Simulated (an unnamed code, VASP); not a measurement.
# SnTeSe in two plane-wave programs

One calculation is typed for both programs; each brings its own data sets. How far apart do they land? The cell is taken from a series of runs on this material, whose earlier steps may have relaxed, scaled, displaced or heated it; both programs get it as it stands.

Method: plane waves, with VASP 6.6.1 beside it; PBE, in the unnamed code.

## (1) The starting structure

The cell holds 3 atoms: 1 Sn, 1 Se and 1 Te. Cell: a = 3.993 Å, b = 4.023 Å, c = 30.000 Å, α = 90.0°, β = 90.0°, γ = 119.8°. Vacuum lies along c.

Structure file:

```xyz
3
Lattice="3.9926 0.0000 0.0000 -1.9963 3.4923 0.0000 0.0000 0.0000 30.0000" Properties=species:S:1:pos:R:3
Sn    1.9963    3.4877   10.0567
Se    0.0000    2.3250   11.6132
Te    1.9963    1.1719    8.2301
```

## (2) VASP: zone-centre phonons, PBE

Second derivatives magnify differences that forces hide, and they need a tight electronic threshold.

Lines of VASP's logs that name or quote its potential files are left out.

INCAR reads:

```
SYSTEM = SnTeSe
PREC = Accurate
ENCUT = 500
EDIFF = 1E-08
NELM = 120
ISMEAR = 1
SIGMA = 0.2
LREAL = .FALSE.
ALGO = Normal
GGA = PE
NBANDS = 19
LORBIT = 11
LWAVE = .FALSE.
LCHARG = .FALSE.
ISIF = 2
LDIPOL = .TRUE.
IDIPOL = 3
DIPOL = 0.5 0.5 0.332
LVHAR = .TRUE.
IBRION = 8
LASPH = .TRUE.
GGA_COMPAT = .FALSE.
NELMDL = -8
KPAR = 2
```

POSCAR reads:

```
SnTeSe
1.0
    3.9926122787      0.0000000000      0.0000000000
   -1.9963061393      3.4922806974      0.0000000000
    0.0000000000      0.0000000000     30.0000000000
Sn Se Te
1 1 1
Direct
    0.9993439799      0.9986879598      0.3352225151
    0.3328787788      0.6657575577      0.3871064372
    0.6677772413      0.3355544825      0.2743377142
```

KPOINTS reads:

```
Automatic mesh
0
Gamma
12 12 1
0 0 0
```

The projector-augmented-wave data sets are Sn_d, Se and Te (PBE family, release 64).

The run is started by

```console
> mpirun -np 2 vasp_std
```

Numbers of over 12 decimals in the logs are rounded to 6 here.

The program printed:

```text
[banner, memory and clock lines left out]
running    2 mpi-ranks, on    1 nodes
 distrk:  each k-point on    1 cores,    2 groups
 distr:  one band on    1 cores,    1 groups

 POSCAR found type information on POSCAR SnSeTe
 POSCAR found :  3 types and       3 ions
 LDA part: xc-table for (Slater+PW92), standard interpolation
 POSCAR, INCAR and KPOINTS ok, starting setup
 FFT: planning ... GRIDC
 FFT: planning ... GRID_SOFT
 FFT: planning ... GRID
 WAVECAR not read
 entering main loop
       N       E                     dE             d eps       ncg     rms          rms(c)
DAV:   1     0.164013403573E+03    0.16401E+03   -0.99121E+03  1978   0.962E+02
DAV:   2     0.696991226703E+01   -0.15704E+03   -0.15371E+03  2183   0.209E+02
DAV:   3    -0.106854386782E+02   -0.17655E+02   -0.17549E+02  2134   0.804E+01
DAV:   4    -0.111905679335E+02   -0.50513E+00   -0.50419E+00  2300   0.164E+01
DAV:   5    -0.112023583482E+02   -0.11790E-01   -0.11790E-01  2445   0.229E+00
DAV:   6    -0.112024843484E+02   -0.12600E-03   -0.12600E-03  2356   0.217E-01
DAV:   7    -0.112024894622E+02   -0.51138E-05   -0.51136E-05  2495   0.385E-02
DAV:   8    -0.112024895448E+02   -0.82623E-07   -0.82664E-07  2386   0.487E-03    0.568E+00
DAV:   9    -0.110215846601E+02    0.18090E+00   -0.63022E-01  2143   0.629E+00    0.344E+00
DAV:  10    -0.110233633136E+02   -0.17787E-02   -0.38932E-01  1854   0.348E+00    0.955E-01
DAV:  11    -0.110109132976E+02    0.12450E-01   -0.14189E-01  1931   0.174E+00    0.332E-01
DAV:  12    -0.110097302395E+02    0.11831E-02   -0.76938E-03  1936   0.687E-01    0.216E-01
DAV:  13    -0.110097772949E+02   -0.47055E-04   -0.28374E-03  2030   0.234E-01    0.961E-02
DAV:  14    -0.110097331638E+02    0.44131E-04   -0.11216E-03  2116   0.160E-01    0.384E-02
[...]
DAV:  24    -0.110099550948E+02   -0.19685E-05   -0.27191E-08  1848   0.606E-04    0.485E-04
DAV:  25    -0.110099562687E+02   -0.11738E-05   -0.21894E-08  1772   0.557E-04    0.274E-04
DAV:  26    -0.110099567858E+02   -0.51716E-06   -0.21457E-09  1779   0.229E-04    0.103E-04
DAV:  27    -0.110099571379E+02   -0.35204E-06   -0.14185E-09  1574   0.157E-04    0.127E-04
DAV:  28    -0.110099573436E+02   -0.20574E-06   -0.88869E-10  1741   0.134E-04    0.926E-05
DAV:  29    -0.110099573943E+02   -0.50658E-07    0.88157E-10  1827   0.911E-05    0.447E-05
DAV:  30    -0.110099574143E+02   -0.20021E-07    0.12004E-09  1628   0.440E-05    0.256E-05
DAV:  31    -0.110099574175E+02   -0.32214E-08    0.12858E-09  1387   0.184E-05
   1 F= -.11009957E+02 E0= -.11009548E+02  d E =-.122912E-02
 Linear response reoptimize wavefunctions to high precision
DAV:   1    -0.110099574216E+02   -0.40877E-08    0.12744E-09  1554   0.230E-05
DAV:   2    -0.110099574216E+02   -0.20009E-10    0.12936E-09  1358   0.742E-06
DAV:   3    -0.110099574216E+02   -0.32742E-10    0.12921E-09  1144   0.340E-06
 Linear response DOF=           9
 Linear response progress:
  Degree of freedom:   1/  9
       N       E                     dE             d eps       ncg     rms          rms(c)
RMM:   1    -0.209874309060E+00   -0.20987E+00    0.62373E-01  3327   0.126E+01
RMM:   2    -0.215335245063E+00   -0.54609E-02   -0.14403E-02  5096   0.867E-01    0.774E-02
RMM:   3    -0.215248319386E+00    0.86926E-04   -0.12235E-03  5567   0.241E-01    0.405E-02
RMM:   4    -0.215034141830E+00    0.21418E-03   -0.12234E-04  5731   0.772E-02    0.199E-02
RMM:   5    -0.214917574564E+00    0.11657E-03   -0.21077E-05  5534   0.325E-02    0.509E-03
RMM:   6    -0.214917574574E+00   -0.10462E-10   -0.29793E-06  6223   0.124E-02    0.269E-03
RMM:   7    -0.214925811925E+00   -0.82374E-05   -0.51992E-07  6026   0.486E-03    0.255E-04
RMM:   8    -0.214925640374E+00    0.17155E-06   -0.11235E-07  6346   0.195E-03    0.268E-04
RMM:   9    -0.214927095211E+00   -0.14548E-05    0.29472E-08  6100   0.856E-04    0.291E-05
RMM:  10    -0.214927292232E+00   -0.19702E-06   -0.27889E-08  6500   0.392E-04    0.300E-05
RMM:  11    -0.214927222111E+00    0.70121E-07    0.64649E-09  6352   0.190E-04    0.112E-05
RMM:  12    -0.214927174999E+00    0.47112E-07    0.12524E-08  6266   0.988E-05    0.440E-06
[...]
RMM:  11    -0.800993477021E-01   -0.25534E-07   -0.29879E-08  6440   0.273E-05    0.591E-06
RMM:  12    -0.800993815739E-01   -0.33872E-07    0.94837E-09  5576   0.109E-05    0.210E-06
RMM:  13    -0.800993867211E-01   -0.51472E-08    0.14732E-08  5782   0.373E-06    0.826E-07
 first order change of Fermi-energy  -0.27575E-03
 force on displaced ion       2 direction 1 :  -2.230  -0.003   0.000
 Linear response progress:
  Degree of freedom:   5/  9
       N       E                     dE             d eps       ncg     rms          rms(c)
RMM:   1    -0.804145081408E-01   -0.80415E-01    0.83640E-02  3727   0.136E+00
RMM:   2    -0.797689340234E-01    0.64557E-03   -0.27147E-03  2779   0.264E-01    0.837E-02
RMM:   3    -0.799553373043E-01   -0.18640E-03   -0.18977E-04  3133   0.772E-02    0.438E-02
RMM:   4    -0.802233608415E-01   -0.26802E-03   -0.54786E-05  3164   0.423E-02    0.726E-03
RMM:   5    -0.802465968378E-01   -0.23236E-04   -0.50378E-06  3417   0.134E-02    0.376E-03
RMM:   6    -0.802423466644E-01    0.42502E-05   -0.37954E-07  3279   0.360E-03    0.144E-03
[...]
RMM:   9    -0.103918970330E+00   -0.52885E-04   -0.18362E-06  3132   0.383E-03    0.114E-03
RMM:  10    -0.103932577555E+00   -0.13607E-04   -0.62841E-07  3069   0.176E-03    0.503E-04
RMM:  11    -0.103946938979E+00   -0.14361E-04   -0.87460E-07  2975   0.194E-03    0.345E-04
RMM:  12    -0.103946422425E+00    0.51655E-06   -0.65318E-09  3447   0.670E-04    0.190E-04
RMM:  13    -0.103946951915E+00   -0.52949E-06   -0.98446E-08  3090   0.914E-04    0.982E-05
RMM:  14    -0.103946095044E+00    0.85687E-06   -0.40755E-07  3488   0.235E-04    0.719E-05
[...]
RMM:  18    -0.103943529610E+00    0.84429E-07   -0.19703E-08  3343   0.363E-05    0.746E-06
RMM:  19    -0.103943510442E+00    0.19168E-07    0.14965E-08  3284   0.184E-05    0.316E-06
RMM:  20    -0.103943581327E+00   -0.70885E-07   -0.32539E-09  3101   0.986E-06    0.165E-06
RMM:  21    -0.103943678827E+00   -0.97500E-07   -0.86575E-10  3024   0.704E-06    0.163E-06
RMM:  22    -0.103943778693E+00   -0.99866E-07    0.29405E-09  3092   0.466E-06    0.935E-07
RMM:  23    -0.103943819152E+00   -0.40459E-07    0.78169E-10  2793   0.296E-06    0.840E-07
RMM:  24    -0.103943829366E+00   -0.10214E-07    0.22743E-09  2188   0.212E-06    0.281E-07
RMM:  25    -0.103943832751E+00   -0.33852E-08    0.33711E-12  2036   0.170E-06    0.668E-08
 first order change of Fermi-energy  -0.54283E+00
 force on displaced ion       2 direction 3 :   0.000   0.083  -8.354
 Linear response progress:
  Degree of freedom:   7/  9
       N       E                     dE             d eps       ncg     rms          rms(c)
RMM:   1    -0.436830958526E-01   -0.43683E-01    0.31160E-02  6332   0.883E-01
RMM:   2    -0.434652879566E-01    0.21781E-03   -0.20140E-03  4981   0.234E-01    0.595E-02
RMM:   3    -0.435867369306E-01   -0.12145E-03   -0.13931E-04  5479   0.692E-02    0.407E-02
RMM:   4    -0.437083497500E-01   -0.12161E-03   -0.18570E-05  5574   0.272E-02    0.136E-02
RMM:   5    -0.437658966522E-01   -0.57547E-04   -0.24052E-06  5730   0.105E-02    0.283E-03
RMM:   6    -0.437665702933E-01   -0.67364E-06   -0.12537E-07  5627   0.374E-03    0.461E-04
RMM:   7    -0.437681485284E-01   -0.15782E-05   -0.17188E-07  5858   0.102E-03    0.225E-04
RMM:   8    -0.437687138004E-01   -0.56527E-06   -0.13124E-07  5719   0.363E-04    0.520E-05
RMM:   9    -0.437687878438E-01   -0.74043E-07    0.18331E-07  6239   0.118E-04    0.279E-05
RMM:  10    -0.437687746988E-01    0.13145E-07   -0.17238E-08  5844   0.412E-05    0.113E-05
RMM:  11    -0.437687717277E-01    0.29711E-08   -0.28217E-08  5476   0.212E-05    0.299E-06
 first order change of Fermi-energy  -0.65272E-05
 force on displaced ion       3 direction 1 :  -1.752   0.001  -0.001
 Linear response progress:
  Degree of freedom:   8/  9
       N       E                     dE             d eps       ncg     rms          rms(c)
RMM:   1    -0.438789875022E-01   -0.43879E-01    0.32030E-02  3668   0.889E-01
RMM:   2    -0.436509795467E-01    0.22801E-03   -0.20332E-03  2904   0.233E-01    0.609E-02
RMM:   3    -0.437670659302E-01   -0.11609E-03   -0.13469E-04  3194   0.687E-02    0.408E-02
RMM:   4    -0.438956110779E-01   -0.12855E-03   -0.19608E-05  3227   0.281E-02    0.121E-02
RMM:   5    -0.439444324318E-01   -0.48821E-04   -0.20602E-06  3391   0.982E-03    0.301E-03
RMM:   6    -0.439452387571E-01   -0.80633E-06   -0.17043E-07  3271   0.346E-03    0.685E-04
RMM:   7    -0.439463815863E-01   -0.11428E-05   -0.68129E-08  3355   0.107E-03    0.350E-04
RMM:   8    -0.439472571057E-01   -0.87552E-06   -0.24660E-08  3185   0.406E-04    0.130E-04
RMM:   9    -0.439476990570E-01   -0.44195E-06   -0.39666E-08  3289   0.215E-04    0.262E-05
RMM:  10    -0.439476604373E-01    0.38620E-07    0.20042E-08  3412   0.669E-05    0.120E-05
RMM:  11    -0.439476746315E-01   -0.14194E-07   -0.63833E-08  3300   0.333E-05    0.458E-06
RMM:  12    -0.439477023962E-01   -0.27765E-07   -0.67400E-10  3635   0.117E-05    0.250E-06
RMM:  13    -0.439477082900E-01   -0.58938E-08    0.16946E-08  3249   0.553E-06    0.112E-06
 first order change of Fermi-energy   0.43116E-01
 force on displaced ion       3 direction 2 :  -0.000  -1.886  -0.024
 Linear response progress:
  Degree of freedom:   9/  9
       N       E                     dE             d eps       ncg     rms          rms(c)
RMM:   1    -0.806536148357E-01   -0.80654E-01    0.41273E-02  3689   0.136E+00
RMM:   2    -0.710502827511E-01    0.96033E-02   -0.81310E-03  3286   0.427E-01    0.190E-01
RMM:   3    -0.703946812188E-01    0.65560E-03   -0.54227E-03  3223   0.275E-01    0.159E-01
RMM:   4    -0.686321898108E-01    0.17625E-02   -0.65086E-04  2926   0.115E-01    0.581E-02
RMM:   5    -0.686466994939E-01   -0.14510E-04   -0.13882E-04  3149   0.516E-02    0.242E-02
RMM:   6    -0.687129686619E-01   -0.66269E-04   -0.11602E-05  3373   0.174E-02    0.135E-02
RMM:   7    -0.688131197416E-01   -0.10015E-03   -0.61984E-06  3051   0.106E-02    0.249E-03
RMM:   8    -0.688260160811E-01   -0.12896E-04   -0.11622E-06  3417   0.438E-03    0.166E-03
RMM:   9    -0.688743787071E-01   -0.48363E-04   -0.14244E-06  3092   0.350E-03    0.849E-04
RMM:  10    -0.688902983707E-01   -0.15920E-04   -0.51484E-07  3193   0.167E-03    0.596E-04
RMM:  11    -0.689044697862E-01   -0.14171E-04   -0.85833E-07  2980   0.200E-03    0.252E-04
RMM:  12    -0.689052165816E-01   -0.74680E-06   -0.33316E-08  3417   0.661E-04    0.210E-04
RMM:  13    -0.689055654196E-01   -0.34884E-06   -0.67569E-08  3080   0.876E-04    0.833E-05
RMM:  14    -0.689048459505E-01    0.71947E-06   -0.18593E-07  3459   0.326E-04    0.595E-05
[...]
RMM:  19    -0.689021703390E-01    0.11073E-06    0.10721E-08  3268   0.271E-05    0.250E-06
RMM:  20    -0.689022072729E-01   -0.36934E-07    0.54271E-09  3278   0.726E-06    0.154E-06
RMM:  21    -0.689022910348E-01   -0.83762E-07    0.90649E-09  3109   0.937E-06    0.123E-06
RMM:  22    -0.689023317621E-01   -0.40727E-07    0.66076E-09  3039   0.355E-06    0.973E-07
RMM:  23    -0.689024166747E-01   -0.84913E-07   -0.16885E-09  2981   0.399E-06    0.375E-07
RMM:  24    -0.689024363213E-01   -0.19647E-07    0.40849E-09  2104   0.185E-06    0.221E-07
RMM:  25    -0.689024486732E-01   -0.12352E-07    0.99186E-10  2242   0.197E-06    0.106E-07
RMM:  26    -0.689024527434E-01   -0.40702E-08    0.16822E-09  1840   0.150E-06    0.588E-08
 first order change of Fermi-energy  -0.12634E+01
 force on displaced ion       3 direction 3 :  -0.000  -0.026  -6.130
 Linear response finished
```

From OUTCAR (step 2):

```text
ion  position               nearest neighbor table
   1  0.999  0.999  0.335-   2 2.79   2 2.79   2 2.80   3 2.95   3 2.95   3 2.95
   2  0.333  0.666  0.387-   1 2.79   1 2.79   1 2.80
   3  0.668  0.336  0.274-   1 2.95   1 2.95   1 2.95

  LATTYP: Found a base centered orthorhombic cell.
 ALAT       =     3.9926122787
 B/A-ratio  =     1.7493713156
 C/A-ratio  =     7.5138776084

 Subroutine GETGRP returns: Found  2 space group operations
 (whereof  2 operations were pure point group operations)

The static configuration has the point symmetry C_1h.

 Found     43 irreducible k-points:

   k-points           NKPTS =     43   k-points in BZ     NKDIM =     43   number of bands    NBANDS=     19

   dimension x,y,z NGX =    30 NGY =   30 NGZ =  224
   dimension x,y,z NGXF=    60 NGYF=   60 NGZF=  448

   ENCUT  =  500.0 eV  36.75 Ry    6.06 a.u.   7.28  7.33 54.70*2*pi/ulx,y,z

   NELECT =      26.0000    total number of electrons

 k-points in reciprocal lattice and weights: Automatic mesh
   0.00000000  0.00000000  0.00000000       0.007
   0.08333333 -0.00000000  0.00000000       0.028
   0.16666667 -0.00000000  0.00000000       0.028
   0.25000000 -0.00000000  0.00000000       0.028
   0.33333333 -0.00000000  0.00000000       0.028
   0.41666667 -0.00000000  0.00000000       0.028
   0.50000000 -0.00000000  0.00000000       0.014
   0.00000000  0.08333333  0.00000000       0.014
   0.08333333  0.08333333  0.00000000       0.028
[...]
0.16666667  0.41666667  0.00000000       0.014
   0.00000000  0.50000000  0.00000000       0.007

 dipolmoment           0.000000      0.000000      0.028579 electrons x Angstroem

 average (electrostatic) potential at core
       1-110.3266       2 -61.1227       3 -97.0073

  Total       -0.1613512     -0.3035073      0.0283666     -0.0000000     -0.0009343     -0.0000000
  in kB       -0.6180097     -1.1624980      0.1086500     -0.0000000     -0.0035787     -0.0000000
  external PRESSURE =      -0.5572859 kB  Pullay stress =       0.0000000 kB

  energy-cutoff  :      500.00
  volume of cell :      418.30
      direct lattice vectors                 reciprocal lattice vectors
     3.992612279  0.000000000  0.000000000     0.250462587  0.143172913  0.000000000
    -1.996306139  3.492280697  0.000000000     0.000000000  0.286345826  0.000000000
     0.000000000  0.000000000 30.000000000     0.000000000  0.000000000  0.033333333

 POSITION                                       TOTAL-FORCE (eV/Angst)
 -----------------------------------------------------------------------------------
      1.99631      3.48770     10.05668        -0.000000     -0.000129     -0.003884
     -0.00000      2.32501     11.61319        -0.000000     -0.000295      0.013894
      1.99631      1.17185      8.23013         0.000000      0.000424     -0.010010
 -----------------------------------------------------------------------------------
    total drift:                                0.000000     -0.000353     -0.000602

 Eigenvectors and eigenvalues of the dynamical matrix
 ----------------------------------------------------

   1 f  =    6.029379 THz    37.883708 2PiTHz  201.118446 cm-1    24.935498 meV
             X         Y         Z           dx          dy          dz
      1.996306  3.487699 10.056675     0.000000    0.009944   -0.556595
     -0.000000  2.325012 11.613193    -0.000000   -0.013902    0.810128
      1.996306  1.171850  8.230131     0.000000    0.001360    0.183303

   2 f  =    3.798892 THz    23.869141 2PiTHz  126.717391 cm-1    15.710947 meV
             X         Y         Z           dx          dy          dz
      1.996306  3.487699 10.056675     0.000000    0.003543    0.295275
     -0.000000  2.325012 11.613193    -0.000000    0.002699    0.399267
      1.996306  1.171850  8.230131    -0.000000   -0.005846   -0.867954

   3 f  =    3.435238 THz    21.584240 2PiTHz  114.587219 cm-1    14.206998 meV
             X         Y         Z           dx          dy          dz
      1.996306  3.487699 10.056675    -0.720815   -0.000000   -0.000000
     -0.000000  2.325012 11.613193     0.670737    0.000000    0.000000
      1.996306  1.171850  8.230131     0.174748    0.000000    0.000000

   4 f  =    3.342570 THz    21.001986 2PiTHz  111.496129 cm-1    13.823752 meV
             X         Y         Z           dx          dy          dz
      1.996306  3.487699 10.056675    -0.000000    0.731526    0.003635
     -0.000000  2.325012 11.613193     0.000000   -0.651844   -0.016424
      1.996306  1.171850  8.230131     0.000000   -0.199175   -0.004019

   5 f  =    2.355626 THz    14.800832 2PiTHz   78.575211 cm-1     9.742080 meV
             X         Y         Z           dx          dy          dz
      1.996306  3.487699 10.056675     0.000000    0.309039   -0.001226
     -0.000000  2.325012 11.613193     0.000000    0.577505    0.004342
      1.996306  1.171850  8.230131    -0.000000   -0.755558    0.009727

   6 f  =    2.271511 THz    14.272326 2PiTHz   75.769457 cm-1     9.394211 meV
             X         Y         Z           dx          dy          dz
      1.996306  3.487699 10.056675    -0.332445    0.000000   -0.000000
     -0.000000  2.325012 11.613193    -0.555781    0.000000    0.000000
      1.996306  1.171850  8.230131     0.761963   -0.000000    0.000000

   7 f/i=    0.014128 THz     0.088769 2PiTHz    0.471258 cm-1     0.058429 meV
             X         Y         Z           dx          dy          dz
      1.996306  3.487699 10.056675    -0.000000    0.607655   -0.000322
     -0.000000  2.325012 11.613193    -0.000000    0.491264   -0.000207
      1.996306  1.171850  8.230131    -0.000000    0.624031   -0.000400

   8 f/i=    0.016410 THz     0.103106 2PiTHz    0.547374 cm-1     0.067866 meV
             X         Y         Z           dx          dy          dz
      1.996306  3.487699 10.056675     0.608198    0.000000   -0.000000
     -0.000000  2.325012 11.613193     0.491140    0.000000   -0.000000
      1.996306  1.171850  8.230131     0.623599    0.000000   -0.000000

   9 f/i=    1.287917 THz     8.092221 2PiTHz   42.960285 cm-1     5.326394 meV
             X         Y         Z           dx          dy          dz
      1.996306  3.487699 10.056675     0.000000    0.003096    0.776530
     -0.000000  2.325012 11.613193    -0.000000   -0.006824    0.428939
      1.996306  1.171850  8.230131     0.000000    0.003196    0.461460

 ELASTIC MODULI CONTR FROM IONIC RELAXATION (kBar)
 Direction    XX          YY          ZZ          XY          YZ          ZX
 --------------------------------------------------------------------------------
 XX         -52.9059    -31.0263    -70.0482     -0.0000      9.1762      0.0000
 YY         -31.0263    -50.0377    -68.9798     -0.0000     -9.7985     -0.0000
 ZZ         -70.0482    -68.9798   -144.3542     -0.0000     -0.8088     -0.0000
 XY          -0.0000     -0.0000     -0.0000     -2.6840     -0.0000      3.8409
 YZ           9.1762     -9.7985     -0.8088     -0.0000    -23.0269     -0.0000
 ZX           0.0000     -0.0000     -0.0000      3.8409     -0.0000    -62.2826
 --------------------------------------------------------------------------------

 vacuum level on the upper side and lower side of the slab         2.380         2.009
```

Energies printed during the response cycles are not total energies of the cell.

## Rerun: the dipole correction in a response run

The input of VASP's phonon run in step 2 combines linear response (IBRION = 8) with the dipole correction (LDIPOL). VASP doesn't warn of that, but in this version the combination can spoil the modes that move atoms along the normal. The modes show it: a free slab can be moved in any direction at no cost, so three of them must be zero, yet only two lie within 10 cm⁻¹ of zero.

The rerun leaves the dipole correction out. Changes to INCAR:

```diff
-LDIPOL = .TRUE.
-IDIPOL = 3
-DIPOL = 0.5 0.5 0.332
-LVHAR = .TRUE.
-KPAR = 2
+KPAR = 8
```

KPAR shares the k points among the ranks. Before and after:

| run | LDIPOL |
| --- | --- |
| first run | on |
| rerun | off |
| finite displacements | on |

The modes in cm⁻¹, with imaginary ones negative and each column sorted, so that a row need not be the same vibration throughout:

| no. | first run | rerun | finite displacements |
| --- | --- | --- | --- |
| 1 | -43.0 | -0.5 | -0.4 |
| 2 | -0.5 | -0.5 | -0.3 |
| 3 | -0.5 | -0.1 | 0.0 |
| 4 | 75.8 | 75.8 | 75.6 |
| 5 | 78.6 | 78.6 | 78.6 |
| 6 | 111.5 | 111.5 | 111.6 |
| 7 | 114.6 | 114.6 | 114.7 |
| 8 | 126.7 | 130.9 | 131.0 |
| 9 | 201.1 | 206.5 | 206.7 |

Finite displacements (IBRION = 6) are an independent check, and do work with the dipole correction. Row by row, the rerun and that check differ by at most 0.3 cm⁻¹. Differences are taken before rounding. The first run was on 2 MPI ranks of Intel Xeon 6975P-C (Granite Rapids), shared host. The new runs used another build of VASP 6.6.1, on 8 MPI ranks of AMD EPYC (Zen 4) in a virtual machine, shared host.

Row by row, the first run and the rerun differ most at no. 1 (-43.0 against -0.5 cm⁻¹) and no. 9 (201.1 against 206.5 cm⁻¹). The new values replace the first ones. The other numbers above are still those of the first settings.

(Continued in part 2 of 2.)

[Lines on the potential files, build, host, timing and source positions are cut from VASP's logs without a mark.]

[Logs are printed without paths, hosts, clocks, repeated set-up lines and the standing remarks that a program may print on its own settings, such as how far it seeks lower states.]

[Hosts, paths, dates, database ids (printed as entryN), source tags and the programs' standing remarks are cut or masked in the printed files.]

[VASP runs that did not converge can be left out without a line of their own.]
